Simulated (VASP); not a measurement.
Input of a VASP 6.6.1 run:

INCAR

```
SYSTEM = TiSn
PREC = Normal ; ENCUT = 520
EDIFF = 1E-5 ; ISMEAR = 0
SIGMA = 0.15 ; LREAL = Auto
LASPH = .TRUE. ; NELM = 80
ALGO = Fast ; ISIF = 3
LWAVE = .FALSE. ; LCHARG = .FALSE.
GGA = PE ; IBRION = 2
NSW = 110 ; EDIFFG = -0.03
ISYM = 0 ; KPAR = 4
```

KPOINTS

```
regular mesh
0
G
  4 4 5
  0 0 0
```

File POSCAR:

```
TiSn
1.0
    6.3550016500     -0.0546591100      0.0316096200
   -3.2248359900      5.4113626700      0.0169071900
    0.0230127800      0.0274996000      4.5183496000
Ti Sn
4 4
Direct
    0.0080506200      0.0367678000      0.0033044400
    0.0240542600      0.4995566900      0.9767766300
    0.5267197300      0.0341686600      0.9919798700
    0.5171513000      0.5024203400      0.9406331200
    0.3348329000      0.1951769100      0.4876327000
    0.3345076500      0.6808343900      0.4723407600
    0.7826370800      0.1537374200      0.4304040100
    0.8533218700      0.6568447000      0.5182406700
```

Potentials or basis: VASP PAW PBE potentials, release 64 (Ti_sv, Sn_d).

The run is started by

```sh
$ cat potpaw_PBE.64/Ti_sv/POTCAR potpaw_PBE.64/Sn_d/POTCAR > POTCAR
$ mpirun -np 4 vasp_std > vasp.out
```

Q: Predict the relaxed cell.

A: a = 6.335 Å, b = 6.344 Å, c = 4.609 Å, α = 90.08°, β = 90.00°, γ = 120.03°.

Q: Predict the band gap on the k mesh.

A: None (metal or under the smearing width).

The path:
| step | energy change (eV) | largest force (eV/Å) | pressure (GPa) | volume (Å³) |
| --- | --- | --- | --- | --- |
| 1 | 0.0000 | 4.6465 | 8.95 | 154.58 |
| 2 | -0.9173 | 0.6360 | -8.14 | 179.95 |
| 3 | -1.1886 | 1.1659 | -3.93 | 170.44 |
| 4 | -1.5228 | 0.7486 | -0.22 | 162.11 |
| 5 | -1.5541 | 0.6599 | 1.69 | 158.85 |
| 6 | -1.6417 | 0.4558 | 0.25 | 160.74 |
| 7 | -1.6534 | 0.4694 | -0.41 | 161.71 |
| 8 | -1.6973 | 0.2946 | -0.09 | 160.93 |
| 9 | -1.7181 | 0.2114 | 0.50 | 159.89 |
| 10 | -1.7267 | 0.1294 | -0.58 | 161.59 |
| 11 | -1.7268 | 0.1435 | -0.51 | 161.51 |
| 12 | -1.7342 | 0.1027 | 0.02 | 160.55 |
| 13 | -1.7346 | 0.1037 | 0.18 | 160.26 |
| 14 | -1.7367 | 0.0581 | -0.06 | 160.68 |
| 15 | -1.7368 | 0.0461 | -0.11 | 160.76 |
| 16 | -1.7373 | 0.0263 | 0.13 | 160.37 |

The PBE cell relaxation behind this (8 atoms in its input) took 51 min (wall time) on 4 MPI ranks of Intel Xeon Platinum 8259CL (Skylake/Cascade Lake). The host was shared with other jobs.

Checking the settings:

The output of the VASP run above holds a warning:

```
You have a (more or less) 'small supercell' and for smaller cells
it is recommended to use the reciprocal-space projection scheme!
The real-space optimization is not efficient for small cells and it
is also less accurate ...
Therefore, set LREAL=.FALSE. in the INCAR file.
```

LREAL = Auto evaluates the projectors on a real-space grid. That approximation is meant to save time in large cells, and LREAL = .FALSE. avoids its error.

So the calculation was run again with this line in the INCAR, and nothing else changed:

```
LREAL = .FALSE.
```

The warning no longer appears.

|  | first run | second run |
| --- | --- | --- |
| relaxed volume per atom (Å³) | 20.05 | 20.07 |
| relaxed length of the first cell vector (Å) | 6.335 | 6.338 |
| relaxed length of the second cell vector (Å) | 6.344 | 6.343 |
| relaxed length of the third cell vector (Å) | 4.609 | 4.612 |

Here the values hardly move, which could only be known by checking.

Both runs used VASP 6.6.1, the later one in a build with local bug fixes. The second took 112 min on one core of an Intel Xeon 6975P-C, on a shared host.
